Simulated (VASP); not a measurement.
Runs of VASP 6.6.1 on As5S. The structure is that of space group F-43m (No. 216), or close to it. The cells are those of the table. 

```csv
task,cell,k mesh,cutoff (eV),gap on the mesh (eV),pressure (GPa),relaxed volume (Å³/atom),largest force (eV/Å)
single point,"a = 5.548 Å, angles 60.0°, 6 atoms",4 × 4 × 4,520,none,0.1,-,0.05
single point,"a = 5.955 Å, angles 60.0°, 6 atoms",4 × 4 × 4,520,none,-10.3,-,0.06
single point,"a = 5.543 Å, angles 60.0°, 6 atoms",8 × 8 × 8,520,none,0.1,-,(a)
relaxation of cell and atoms,"relaxed from a = 5.955 Å, angles 60.0°, 6 atoms",4 × 4 × 4,600,-,0.1,(b),0.04
relaxation of cell and atoms,"relaxed from a = 5.548 Å, angles 60.0°, 6 atoms",8 × 8 × 8,600,-,0.0,20.06,0.01
```

Alike in all rows: level PBE; potentials or basis VASP PAW PBE potentials, release 64 (As, S); no spin polarisation; smearing gaussian 0.1 eV.

Question: Fill in the values left out.

Answer: (a) 0.03; (b) 20.13.

Caveats: the bands computed are all filled at some k points, so no gap is given (some runs); the volume moved by over 15 % at a fixed basis, so the end points are rough (some runs).

A k mesh can miss the band edges, and the runs leave out spin-orbit coupling on As.

A gap of «none» marks levels without a gap at the run's occupations.

Wall-clock times with 6 atoms in the input: PBE single point (3 runs), 19 to 51 s each; PBE cell relaxation (2 runs), 2.1 to 2.2 min each. They ran on one MPI rank of Intel Xeon Platinum 8559C (Emerald Rapids). Launch command: `mpirun -np 1 vasp_std > vasp.out`. Each time covers all that its run computed. The hosts were shared, so the times are rough.

Refining the calculation:

The output of one of the VASP runs behind these results (As5S, PBE, 4×4×4 mesh) holds a warning:

```
Your highest band is occupied at some k-points! Unless you are
performing a calculation for an insulator or semiconductor, without
unoccupied bands, you have included TOO FEW BANDS!! Please increase
the parameter NBANDS in file INCAR to ensure that the highest band
is unoccupied at all k-points. It is always recommended to include
a few unoccupied bands to accelerate the convergence of
molecular-dynamics runs (even for insulators or semiconductors),
since the presence of unoccupied bands improves wavefunction
prediction and helps to suppress 'band-crossings'.
```

With 19 bands the highest one wasn't always empty. A run without an empty band can't tell whether further states should be occupied, and if they should, its results are off.

The run was repeated with this line in the INCAR, and nothing else changed:

```
NBANDS = 27
```

The warning no longer appears.

|  | first run | second run |
| --- | --- | --- |
| relaxed volume per atom (Å³) | 20.13 | 20.10 |
| relaxed length of the first cell vector (Å) | 5.548 | 5.546 |

Here the values hardly move, which could only be known by checking.

Both runs used VASP 6.6.1, the later one in a build with local bug fixes. The second took 188 s on one core of an Intel Xeon 6975P-C, on a shared host.
